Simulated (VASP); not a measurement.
# TePb (Fm-3m) in VASP: notebook, part 2 of 2

VASP 6.6.1.

**4. Dielectric tensor, r2SCAN (strain -1.0%)**

The input, INCAR:

```
ALGO = Normal ; EDIFF = 1E-8
ENCUT = 520 ; ISIF = 2
ISMEAR = 0 ; LASPH = True
LCALCEPS = True ; LCHARG = False
LMIXTAU = True ; LREAL = False
LWAVE = False ; METAGGA = R2SCAN
NELM = 80 ; PREC = Accurate
SIGMA = 0.01
```

The input, KPOINTS:

```
k-points
0
Gamma
  6 6 6
```

The input, POSCAR:

```
TePb
1.0
    0.0000000000      3.2351584803      3.2351584803
    3.2351584803      0.0000000000      3.2351584803
    3.2351584803      3.2351584803      0.0000000000
Pb Te
1 1
Direct
    0.0000000000      0.0000000000      0.0000000000
    0.5000000000      0.5000000000      0.5000000000
```

Potentials or basis: VASP PAW PBE potentials, release 64 (Pb_d, Te).

Command:

```console
> cat potpaw_PBE.64/Pb_d/POTCAR potpaw_PBE.64/Te/POTCAR > POTCAR
> mpirun -np 1 vasp_std > vasp.out
```

OUTCAR:

```text
EDIFF = 1E-8
   ENCUT = 520
   ISIF = 2
   ISMEAR = 0
   LASPH = True
   LREAL = False
   METAGGA = R2SCAN
   NELM = 80
   PREC = Accurate

 ion  position               nearest neighbor table
   1  0.000  0.000  0.000-   2 3.24   2 3.24   2 3.24   2 3.24   2 3.24   2 3.24
   2  0.500  0.500  0.500-   1 3.24   1 3.24   1 3.24   1 3.24   1 3.24   1 3.24

  LATTYP: Found a face centered cubic cell.
 ALAT       =     6.4703169606

  Lattice vectors:

 A1 = (   0.0000000000,   3.2351584803,   3.2351584803)
 A2 = (   3.2351584803,   0.0000000000,   3.2351584803)
 A3 = (   3.2351584803,   3.2351584803,   0.0000000000)

Analysis of symmetry for initial positions (statically):
=====================================================================
 Subroutine PRICEL returns:
 Original cell was already a primitive cell.

 Routine SETGRP: Setting up the symmetry group for a
 face centered cubic supercell.

 Subroutine GETGRP returns: Found 48 space group operations
 (whereof 48 operations were pure point group operations)
 out of a pool of 48 trial point group operations.

The static configuration has the point symmetry O_h .

Analysis of symmetry for dynamics (positions and initial velocities):
=====================================================================
 Subroutine PRICEL returns:
 Original cell was already a primitive cell.

 Routine SETGRP: Setting up the symmetry group for a
 face centered cubic supercell.

 Subroutine GETGRP returns: Found 48 space group operations
 (whereof 48 operations were pure point group operations)
 out of a pool of 48 trial point group operations.

The dynamic configuration has the point symmetry O_h .

 Subroutine INISYM returns: Found 48 space group operations
 (whereof 48 operations are pure point group operations),
 and found     1 'primitive' translations

----------------------------------------------------------------------------------------

                                     Primitive cell

  volume of cell :      67.7200

  direct lattice vectors                    reciprocal lattice vectors
     0.000000000  3.235158480  3.235158480    -0.154551934  0.154551934  0.154551934
     3.235158480  0.000000000  3.235158480     0.154551934 -0.154551934  0.154551934
     3.235158480  3.235158480  0.000000000     0.154551934  0.154551934 -0.154551934

  length of vectors
     4.575204999  4.575204999  4.575204999     0.267691802  0.267691802  0.267691802

  position of ions in fractional coordinates (direct lattice)
     0.000000000  0.000000000  0.000000000
     0.500000000  0.500000000  0.500000000

  ion indices of the primitive-cell ions
   primitive index   ion index
                 1           1
                 2           2

----------------------------------------------------------------------------------------

 KPOINTS: k-points

Automatic generation of k-mesh.
 Grid dimensions read from file:
 generate k-points for:    6    6    6

 Generating k-lattice:

  Cartesian coordinates                     Fractional coordinates (reciprocal lattice)
    -0.025758656  0.025758656  0.025758656     0.166666667  0.000000000  0.000000000
     0.025758656 -0.025758656  0.025758656     0.000000000  0.166666667  0.000000000
[... 77 lines left out ...]
   IVDW    =     0    specifies the selected vdW correction
   LEPSILON=     F    determine dielectric tensor
   LRPA    =     F    only Hartree local field effects (RPA)
   LRPA       =     F
 non-spin polarized calculation
 Gauss-broadening in eV      SIGMA  =   0.01
  energy-cutoff  :      520.00
  volume of cell :       67.72
 maximum number of plane-waves:      1853
 NGX is ok and might be reduce to    36

 Total electronic dipole moment: p[elc]=(    -0.00000    -0.00000    -0.00000 ) |e| Angst

 Total electronic dipole moment: p[elc]=(     0.00003    -0.00000     0.00002 ) |e| Angst

 number of electron      20.0000003 magnetization

 Free energy of the ion-electron system (eV)
  ---------------------------------------------------
  ext. energy  EPLUGINS =         0.00000000
  ---------------------------------------------------
  free energy    TOTEN  =       -82.69782388 eV

  energy without entropy =      -82.69782388  energy(sigma->0) =      -82.69782388

 E-fermi :   5.5238     XC(G=0):  -9.7977

 val. band max:        5.4670925882   @ k =   0.0000   0.0000   0.5000
 cond. band min:   10000.0000000000   @ k =   0.0000   0.0000   0.0000
 fundamental gap:   9994.5329074118
 Fermi energy:         5.5237788600

 k-point     1 :       0.0000    0.0000    0.0000
  band No.  band energies     occupation
      1     -11.9066      2.00000
      2     -11.9065      2.00000
      3     -11.8948      2.00000
      4     -11.8947      2.00000
      5     -11.8947      2.00000
      6      -7.0225      2.00000
      7      -0.1801      2.00000
      8       3.9809      2.00000
      9       3.9809      2.00000
     10       3.9809      2.00000
     11   10000.0000      0.00000
     12   10000.0000      0.00000
     13   10000.0000      0.00000
     14   10000.0000      0.00000
[... 377 lines left out ...]
      1     -11.9313      2.00000
      2     -11.9071      2.00000
      3     -11.8963      2.00000
      4     -11.8832      2.00000
      5     -11.8806      2.00000
      6      -6.1631      2.00000
      7      -2.0160      2.00000
      8       3.3943      2.00000
      9       3.4951      2.00000
     10       4.2269      2.00000
     11   10000.0000      0.00000
     12   10000.0000      0.00000
     13   10000.0000      0.00000
     14   10000.0000      0.00000

 [... further k-points ...]

------------------------ aborting loop because EDIFF is reached ----------------------------------------

            Ionic dipole moment: p[ion]=(   -19.41095   -19.41095   -19.41095 ) |e| Angst

 Total electronic dipole moment: p[elc]=(     0.00071     0.00071     0.08227 ) |e| Angst

 MACROSCOPIC STATIC DIELECTRIC TENSOR (including local field effects)
 ------------------------------------------------------
          22.983283     0.000000    -0.000000
           0.000000    22.983283    -0.000000
           0.000000     0.000000    22.983283
 ------------------------------------------------------

 PIEZOELECTRIC TENSOR (including local field effects) (e Angst)
          XX          YY          ZZ          XY          YZ          ZX
  --------------------------------------------------------------------------------
  x     0.00000     0.00000     0.00000     0.00000     0.00000     0.00000
  y     0.00000     0.00000     0.00000     0.00000     0.00000     0.00000
  z     0.00000     0.00000     0.00000     0.00000     0.00000     0.00000

 PIEZOELECTRIC TENSOR (including local field effects) (C/m^2)
          XX          YY          ZZ          XY          YZ          ZX
  --------------------------------------------------------------------------------
  x     0.00000     0.00000     0.00000     0.00000     0.00000     0.00000
  y     0.00000     0.00000     0.00000     0.00000     0.00000     0.00000
  z     0.00000     0.00000     0.00000     0.00000     0.00000     0.00000

 BORN EFFECTIVE CHARGES (including local field effects) (in |e|, cummulative output)
 ---------------------------------------------------------------------------------
 ion    1
    1     5.68154     0.00000    -0.00000
    2    -0.00000     5.68154     0.00000
    3    -0.00000     0.00000     5.68154
 ion    2
    1    -5.68154    -0.00000    -0.00000
    2     0.00000    -5.68154    -0.00000
    3     0.00000     0.00000    -5.68154

  FORCE on cell =-STRESS in cart. coord.  units (eV):
  Direction    XX          YY          ZZ          XY          YZ          ZX
  --------------------------------------------------------------------------------------
  -------------------------------------------------------------------------------------
  Total        0.5709277      0.5709277      0.5709277      0.0000000      0.0000000     -0.0000000
  in kB       13.5075017     13.5075017     13.5075017      0.0000000      0.0000000     -0.0000000
  external PRESSURE =      13.5075017 kB  Pullay stress =       0.0000000 kB

 VOLUME and BASIS-vectors are now :
 -----------------------------------------------------------------------------
  energy-cutoff  :      520.00
  volume of cell :       67.72
      direct lattice vectors                 reciprocal lattice vectors
     0.000000000  3.235158480  3.235158480    -0.154551934  0.154551934  0.154551934
     3.235158480  0.000000000  3.235158480     0.154551934 -0.154551934  0.154551934
     3.235158480  3.235158480  0.000000000     0.154551934  0.154551934 -0.154551934

 POSITION                                       TOTAL-FORCE (eV/Angst)
 -----------------------------------------------------------------------------------
      0.00000      0.00000      0.00000         0.000000     -0.000000      0.000000
      3.23516      3.23516      3.23516        -0.000000      0.000000     -0.000000
 -----------------------------------------------------------------------------------
    total drift:                               -0.000000      0.000000      0.000000

  FREE ENERGIE OF THE ION-ELECTRON SYSTEM (eV)
  ---------------------------------------------------
  free  energy   TOTEN  =       -82.6978238786 eV

  energy  without entropy=      -82.6978238786  energy(sigma->0) =      -82.69782388
```

OSZICAR:

```text
N       E                     dE             d eps       ncg     rms          rms(c)
DAV:   1     0.802591168496E+02    0.80259E+02   -0.97210E+03   448   0.142E+03
DAV:   2    -0.755231498848E+02   -0.15578E+03   -0.15277E+03   454   0.341E+02
[... lines left out ...]
DMP:  18    -0.826978237873E+02   -0.45547E-07   -0.35273E-07   952   0.352E-07   0.102E-06
DMP:  19    -0.826978238195E+02   -0.32156E-07   -0.24957E-07   952   0.248E-07   0.724E-07
DMP:  20    -0.826978238422E+02   -0.22670E-07   -0.17803E-07   952   0.176E-07   0.518E-07
DMP:  21    -0.826978238583E+02   -0.16106E-07   -0.12784E-07   952   0.126E-07   0.372E-07
DMP:  22    -0.826978238699E+02   -0.11631E-07   -0.92357E-08   952   0.911E-08   0.269E-07
DMP:  23    -0.826978238786E+02   -0.87337E-08   -0.67173E-08   952   0.663E-08   0.196E-07
   1 F= -.82697824E+02 E0= -.82697824E+02  d E =-.112705E-17
```

Wall time 35 min (1 thread of Intel Xeon 6975P-C (Granite Rapids), shared host); peak memory 0.44 GiB.

Results:

```
Band gap on the k mesh                  : 1.03 eV
Electronic dielectric tensor (diagonal) : 22.98
Born charges (mean of the diagonal)     : Pb +5.68; Te -5.68 e
```

Electronic dielectric tensor:
```
22.98  0.00  0.00
 0.00 22.98  0.00
 0.00  0.00 22.98
```

Born effective charge tensors (e):
atom 1, Pb
```
5.68 0.00 0.00
0.00 5.68 0.00
0.00 0.00 5.68
```
atom 2, Te
```
-5.68  0.00  0.00
 0.00 -5.68  0.00
 0.00  0.00 -5.68
```

Dipole moments of the cell (e·Å, modulo the quantum; the electronic one includes what the last applied field induces): ionic -19.411, -19.411, -19.411; electronic 0.001, 0.001, 0.082

Caveat: the cell differs from its parent crystal (strain -1.0%); the structure was generated, so it needn't be the stable form of TePb; the PAW data sets were made with another functional, which shifts forces and pressure a little; spin-orbit coupling is left out, which moves the levels of the heavy elements.

**5. Overview**

| cell | gap on the mesh (eV) |
| --- | --- |
| a = 4.437 Å, angles 60.0°, 2 atoms | 0.79 |
| a = 4.529 Å, angles 60.0°, 2 atoms | 0.96 |
| a = 4.575 Å, angles 60.0°, 2 atoms | 1.03 |

Alike in all rows: task dielectric tensor; level r2SCAN; potentials or basis VASP PAW PBE potentials, release 64 (Pb_d, Te); no spin polarisation; k mesh 6 × 6 × 6; cutoff (eV) 520; smearing gaussian 0.01 eV.

Caveats: the structure was generated, so it needn't be the stable form of TePb; the PAW data sets were made with another functional, which shifts forces and pressure a little; spin-orbit coupling is left out, which moves the levels of the heavy elements.

Absolute energies hang on the potentials; compare differences alone.

Where the log of VASP gives a gap of about 10000 eV, its empty bands hold a placeholder energy. The results here don't use that gap.

Follow-up:

There is a warning in the output of one of the VASP runs behind these results (TePb, r2SCAN, 6×6×6 mesh):

```
One or more components of EFIELD_PEAD are too large for comfort. In
all probability, you are too near to the onset of Zener tunneling.
Possible SOLUTIONS:
) Choose a smaller electric field.
) Use a less dense grid of k-points.
```

The finite field is too strong for this gap and k mesh. Near the onset of Zener tunnelling the polarised state is no longer stable, and the response needn't be linear. A weaker field also needs a tight EDIFF, as the signal shrinks with it.

The run was repeated with this line in the INCAR, and nothing else changed:

```
EFIELD_PEAD = 0.002 0.002 0.002
```

The warning no longer appears.

|  | first run | second run |
| --- | --- | --- |
| electronic dielectric constant, mean of the diagonal | 22.98 | 22.92 |
| largest Born charge in size, mean of the diagonal (e) | 5.68 | 5.73 |

With the change the largest Born charge rises by 0.05 e. The weaker field's signal is nearer the noise of the electronic convergence, so the difference is a guide to the uncertainty rather than a correction.

Both runs used VASP 6.6.1, the later one in a build with local bug fixes that don't change this comparison. The second took 31 min on one core of an Intel Xeon Platinum 8259CL, on a shared host.
